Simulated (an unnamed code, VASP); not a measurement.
# Hf2H2CO2 (Hf2C(OH)2 MXene bilayer, AA) in two plane-wave programs, part 2 of 2

Wanted: the spread between two codes on one cell, functional and k mesh. The cell is taken from a series of runs on this material, whose earlier steps may have relaxed, scaled, displaced or heated it; both programs get it as it stands.

VASP 6.6.1 and the unnamed code.

So far: The structure; the unnamed code: single point, r2SCAN with D4.

## 3. VASP: single point, r2SCAN with D4

Level of this step: r2SCAN with D4; plane waves and PAW (H, O, Hf_pv, C) (VASP).

The same cell, functional, mesh and smearing now go to VASP, with its own data sets.

Lines of VASP's logs that name or quote its potential files are left out.

File INCAR:

```
SYSTEM = Hf2H2CO2
PREC = Accurate
ENCUT = 580
EDIFF = 1E-06
NELM = 300
ISMEAR = -1
SIGMA = 0.02585
LREAL = .FALSE.
ALGO = Normal
METAGGA = R2SCAN
IVDW = 13
VDW_S6 = 1
VDW_S8 = 0.6018749
VDW_A1 = 0.51559235
VDW_A2 = 5.77342911
LASPH = .TRUE.
NBANDS = 52
LORBIT = 11
LWAVE = .FALSE.
LCHARG = .FALSE.
ISIF = 2
LDIPOL = .TRUE.
IDIPOL = 3
DIPOL = 0.5 0.5 0.5
LVHAR = .TRUE.
GGA_COMPAT = .FALSE.
NELMDL = -8
LMIXTAU = .TRUE.
KPAR = 4
AMIX = 0.1
BMIX = 1E-04
```

File POSCAR:

```
Hf2H2CO2
1.0
    3.2606694058      0.0000000000      0.0000000000
   -1.6303347029      2.8238225387      0.0000000000
    0.0000000000      0.0000000000     34.6723371860
H O Hf C
4 4 4 2
Direct
    0.3333333333      0.6666666667      0.2595729256
    0.6666666667      0.3333333333      0.4619154247
    0.3333333333      0.6666666667      0.5380845753
    0.6666666667      0.3333333333      0.7404270744
    0.3333333333      0.6666666667      0.2874374239
    0.6666666667      0.3333333333      0.4338495952
    0.3333333333      0.6666666667      0.5661504048
    0.6666666667      0.3333333333      0.7125625761
    0.6666666667      0.3333333333      0.3260540030
    0.3333333333      0.6666666667      0.3960466408
    0.6666666667      0.3333333333      0.6039533592
    0.3333333333      0.6666666667      0.6739459970
    0.0000000000      0.0000000000      0.3608980950
    0.0000000000      0.0000000000      0.6391019050
```

File KPOINTS:

```
Automatic mesh
0
Gamma
18 18 1
0 0 0
```

Potentials, in the order of the species: H, O, Hf_pv and C (PBE family, release 64).

Run with:

```console
> mpirun -np 4 vasp_std
```

Numbers of over 12 decimals in the logs are rounded to 6 here.

The log of the run:

```text
[banner, memory and clock lines left out]
running    4 mpi-ranks, on    1 nodes
 distrk:  each k-point on    1 cores,    4 groups
 distr:  one band on    1 cores,    1 groups

 POSCAR found type information on POSCAR H O HfC
 POSCAR found :  4 types and      14 ions
|                                                                             |
|               ----> ADVICE to this user running VASP <----                  |
|                                                                             |
|     You enforced a specific xc type in the INCAR file but a different       |
|     [... a line on the potential file left out ...]
|     I HOPE YOU KNOW WHAT YOU ARE DOING!                                     |
|                                                                             |

 LDA part: xc-table for (None), standard interpolation
 POSCAR, INCAR and KPOINTS ok, starting setup
 FFT: planning ... GRIDC
 FFT: planning ... GRID_SOFT
 FFT: planning ... GRID
 WAVECAR not read
 entering main loop
       N       E                     dE             d eps       ncg     rms          rms(c)
DAV:   1     0.362010270678E+03    0.36201E+03   -0.42397E+04  4488   0.140E+03
DAV:   2    -0.246154772627E+03   -0.60817E+03   -0.58967E+03  4844   0.356E+02
DAV:   3    -0.297115268318E+03   -0.50960E+02   -0.50352E+02  4636   0.886E+01
DAV:   4    -0.298756846291E+03   -0.16416E+01   -0.16346E+01  5192   0.165E+01
DAV:   5    -0.298791645571E+03   -0.34799E-01   -0.34766E-01  4896   0.235E+00
DAV:   6    -0.298793070113E+03   -0.14245E-02   -0.14240E-02  5100   0.472E-01
DAV:   7    -0.298793137600E+03   -0.67487E-04   -0.67475E-04  4944   0.921E-02
DAV:   8    -0.298793141153E+03   -0.35530E-05   -0.35529E-05  5036   0.211E-02    0.113E+02
DAV:   9    -0.271627628671E+03    0.27166E+02   -0.66084E+00  4816   0.101E+01    0.105E+02
DAV:  10    -0.268442879875E+03    0.31847E+01   -0.22724E+02  4912   0.504E+01    0.325E+01
DAV:  11    -0.267871311779E+03    0.57157E+00   -0.57724E+02  4852   0.601E+01    0.576E+01
DAV:  12    -0.269509006686E+03   -0.16377E+01   -0.11496E+02  4708   0.280E+01    0.555E+01
DAV:  13    -0.284512769335E+03   -0.15004E+02   -0.27668E+01  5212   0.177E+01    0.378E+01
DAV:  14    -0.270311441988E+03    0.14201E+02   -0.58289E+01  4836   0.179E+01    0.347E+01
[...]
DAV:  83    -0.260010625488E+03   -0.10938E-04   -0.35950E-05  4600   0.229E-02    0.165E-02
DAV:  84    -0.260010616671E+03    0.88167E-05   -0.48232E-06  3300   0.824E-03    0.179E-02
DAV:  85    -0.260010623905E+03   -0.72341E-05   -0.83472E-07  3312   0.386E-03    0.176E-02
DAV:  86    -0.260010629908E+03   -0.60028E-05   -0.37406E-06  3192   0.732E-03    0.157E-02
DAV:  87    -0.260010620882E+03    0.90266E-05   -0.56019E-06  3444   0.103E-02    0.179E-02
DAV:  88    -0.260010632692E+03   -0.11810E-04   -0.27752E-05  3892   0.211E-02    0.173E-02
DAV:  89    -0.260010646584E+03   -0.13892E-04   -0.19192E-05  3840   0.220E-02    0.213E-02
DAV:  90    -0.260010646324E+03    0.26020E-06   -0.29267E-06  4048   0.902E-03
   1 F= -.26062804E+03 E0= -.26062521E+03  d E =-.566863E-02
```

Parts of OUTCAR (step 3):

```text
ion  position               nearest neighbor table
   1  0.333  0.667  0.260-   5 0.97
   2  0.667  0.333  0.462-   6 0.97
   3  0.333  0.667  0.538-   7 0.97
   4  0.667  0.333  0.740-   8 0.97
   5  0.333  0.667  0.287-   1 0.97   9 2.31   9 2.31   9 2.31
   6  0.667  0.333  0.434-   2 0.97  10 2.29  10 2.29  10 2.29
   7  0.333  0.667  0.566-   3 0.97  11 2.29  11 2.29  11 2.29
   8  0.667  0.333  0.713-   4 0.97  12 2.31  12 2.31  12 2.31
   9  0.667  0.333  0.326-  13 2.24  13 2.24  13 2.24   5 2.31   5 2.31   5 2.31  10 3.07  10 3.07
                            10 3.07
  10  0.333  0.667  0.396-  13 2.24  13 2.24  13 2.24   6 2.29   6 2.29   6 2.29   9 3.07   9 3.07
                             9 3.07
  11  0.667  0.333  0.604-  14 2.24  14 2.24  14 2.24   7 2.29   7 2.29   7 2.29  12 3.07  12 3.07
                            12 3.07
  12  0.333  0.667  0.674-  14 2.24  14 2.24  14 2.24   8 2.31   8 2.31   8 2.31  11 3.07  11 3.07
                            11 3.07
  13  0.000  0.000  0.361-   9 2.24   9 2.24   9 2.24  10 2.24  10 2.24  10 2.24
  14  0.000  0.000  0.639-  12 2.24  12 2.24  12 2.24  11 2.24  11 2.24  11 2.24

  LATTYP: Found a hexagonal cell.
 ALAT       =     3.2606694058
 C/A-ratio  =    10.6335027784

 Subroutine GETGRP returns: Found 12 space group operations
 (whereof 12 operations were pure point group operations)

The static configuration has the point symmetry D_3d.

 Found     37 irreducible k-points:

   k-points           NKPTS =     37   k-points in BZ     NKDIM =     37   number of bands    NBANDS=     52

   dimension x,y,z NGX =    28 NGY =   28 NGZ =  280
   dimension x,y,z NGXF=    56 NGYF=   56 NGZF=  560

   ENCUT  =  580.0 eV  42.63 Ry    6.53 a.u.   6.40  6.40 68.09*2*pi/ulx,y,z

   NELECT =      76.0000    total number of electrons

 k-points in reciprocal lattice and weights: Automatic mesh
   0.00000000  0.00000000  0.00000000       0.003
   0.05555556 -0.00000000  0.00000000       0.019
   0.11111111 -0.00000000  0.00000000       0.019
   0.16666667  0.00000000  0.00000000       0.019
   0.22222222  0.00000000  0.00000000       0.019
   0.27777778  0.00000000  0.00000000       0.019
   0.33333333  0.00000000  0.00000000       0.019
   0.38888889  0.00000000  0.00000000       0.019
   0.44444444  0.00000000  0.00000000       0.019
[...]
0.33333333  0.27777778  0.00000000       0.037
   0.33333333  0.33333333  0.00000000       0.006

 dipolmoment           0.000000      0.000000      0.000000 electrons x Angstroem

 average (electrostatic) potential at core
       1 -43.2343       2 -42.6650       3 -42.6650       4 -43.2343       5 -80.6565
       6 -80.4520       7 -80.4520       8 -80.6565       9 -47.2069      10 -47.1988
      11 -47.1988      12 -47.2069      13 -54.9105      14 -54.9105

 E-fermi :   1.4198

 k-point     1 :       0.0000    0.0000    0.0000
  band No.  band energies     occupation
    ...
     35      -1.6864      2.00000
     36      -1.6864      2.00000
     37       0.7528      2.00000
     38       1.2032      1.99954
     39       1.2199      1.99912
     40       2.0200      0.00000
     41       2.0200      0.00000
     42       2.0202      0.00000
     43       2.0202      0.00000
     44       2.0630      0.00000
    ...

 k-point     2 :       0.0556   -0.0000    0.0000
  band No.  band energies     occupation
    ...
     35      -1.7159      2.00000
     36      -1.7156      2.00000
     37       0.8110      2.00000
     38       1.2618      1.99557
     39       1.2722      1.99341
     40       1.8452      0.00000
     41       1.8464      0.00000
     42       2.1029      0.00000
     43       2.1031      0.00000
     44       2.1297      0.00000
    ...

 k-point     3 :       0.1111   -0.0000    0.0000
  band No.  band energies     occupation
    ...
     35      -1.7881      2.00000
     36      -1.7878      2.00000
     37       0.9545      2.00000
     38       1.4213      0.97210
     39       1.4224      0.95010
     40       1.4528      0.43652
     41       1.4557      0.39894
     42       2.3160      0.00000
     43       2.3418      0.00000
     44       2.3421      0.00000
    ...

  DFT-D4 for vdW energy calculation

  Edisp (eV):   -0.61739

  Total      -1.67790    -1.67790    -1.03387    -0.00000     0.00000     0.00000
  in kB      -8.42071    -8.42071    -5.18857    -0.00000     0.00000     0.00000
  external pressure =       -7.34 kB  Pullay stress =        0.00 kB

  energy-cutoff  :      580.00
  volume of cell :      319.25
      direct lattice vectors                 reciprocal lattice vectors
     3.260669406  0.000000000  0.000000000     0.306685492  0.177064951  0.000000000
    -1.630334703  2.823822539  0.000000000     0.000000000  0.354129902  0.000000000
     0.000000000  0.000000000 34.672337186     0.000000000  0.000000000  0.028841436

 POSITION                                       TOTAL-FORCE (eV/Angst)
 -----------------------------------------------------------------------------------
     -0.00000      1.88255      9.00000        -0.000000      0.000000     -0.147875
      1.63033      0.94127     16.01569        -0.000000      0.000000      0.124207
     -0.00000      1.88255     18.65665        -0.000000     -0.000000     -0.124207
      1.63033      0.94127     25.67234        -0.000000     -0.000000      0.147875
     -0.00000      1.88255      9.96613         0.000000     -0.000000      0.216928
      1.63033      0.94127     15.04258         0.000000     -0.000000     -0.198107
     -0.00000      1.88255     19.62976        -0.000000      0.000000      0.198107
      1.63033      0.94127     24.70621        -0.000000      0.000000     -0.216928
      1.63033      0.94127     11.30505         0.000000     -0.000000      0.120356
     -0.00000      1.88255     13.73186        -0.000000      0.000000     -0.112327
      1.63033      0.94127     20.94047         0.000000     -0.000000      0.112327
     -0.00000      1.88255     23.36728         0.000000      0.000000     -0.120356
      0.00000      0.00000     12.51318        -0.000000      0.000000     -0.002181
      0.00000      0.00000     22.15916        -0.000000     -0.000000      0.002181
 -----------------------------------------------------------------------------------
    total drift:                                0.000000      0.000000     -0.000000

  FREE ENERGIE OF THE ION-ELECTRON SYSTEM (eV)
  ---------------------------------------------------
  free  energy   TOTEN  =      -260.6280412121 eV

  energy  without entropy=     -260.6223725808  energy(sigma->0) =     -260.62520690

 vacuum level on the upper side and lower side of the slab         3.815         3.815

 total charge
# of ion       s       p       d       tot
------------------------------------------
    1        0.618   0.133   0.000   0.752
    2        0.604   0.131   0.000   0.735
    3        0.604   0.131   0.000   0.735
    4        0.618   0.133   0.000   0.752
    5        1.553   3.609   0.000   5.162
    6        1.555   3.609   0.000   5.164
    7        1.555   3.609   0.000   5.164
    8        1.553   3.609   0.000   5.162
    9        0.302   6.540   1.702   8.543
   10        0.302   6.548   1.686   8.535
   11        0.302   6.548   1.686   8.535
   12        0.302   6.540   1.702   8.543
   13        0.879   1.601   0.000   2.479
   14        0.879   1.601   0.000   2.479
--------------------------------------------------
tot         11.626  44.341   6.775  62.742

[... 3 further parts left out ...]
```

Harder data sets than Hf_pv exist (the GW ones), and pressures, volumes and forces can shift noticeably with them.

## 4. Side by side

Known differences besides the potentials themselves: VASP keeps PBE cores, the unnamed code makes them for the functional; the data sets hold 140 valence electrons in the unnamed code (on its default PAW (the set named soft_2) files) and 76 in VASP; the cutoff is 500 eV in the unnamed code and 580 eV in VASP. Total energies have different zeros and are not compared.

Compared:

| quantity | unnamed code | VASP | difference |
| --- | --- | --- | --- |
| work function, lower of the two faces (eV) | 2.36 | 2.40 | -0.04 |
| work function, higher of the two faces (eV) | 2.36 | 2.40 | -0.04 |

VASP's last cycles still show a density residual of 2e-03, so its state may not be settled. Where the cell holds vacuum, a pressure given here is an average over it and none of the material.

## 5. What came out

```yaml
difference_in_work_function_lower_of_the_two_faces_single_point_r2scan_with_d4: -0.040 eV
```

**Reading.** The difference in work function, lower of the two faces is -0.040 eV (single point, r2SCAN with D4). The data sets hold unlike numbers of valence electrons (140 in the unnamed code and 76 in VASP), so part of the differences may come from the potentials. VASP runs on this material, other cells and data sets included, that failed, at least at their first try: single point, r2SCAN (not converged). How closely two codes agree says nothing of how well the functional describes the real material.

[Lines on the potential files, build, host, timing and source positions are cut from VASP's logs without a mark.]

[Logs are printed without paths, hosts, clocks, repeated set-up lines and the standing remarks that a program may print on its own settings, such as how far it seeks lower states.]

[Hosts, paths, dates, database ids (printed as entryN), source tags and the programs' standing remarks are cut or masked in the printed files.]

[VASP runs that did not converge can be left out without a line of their own.]
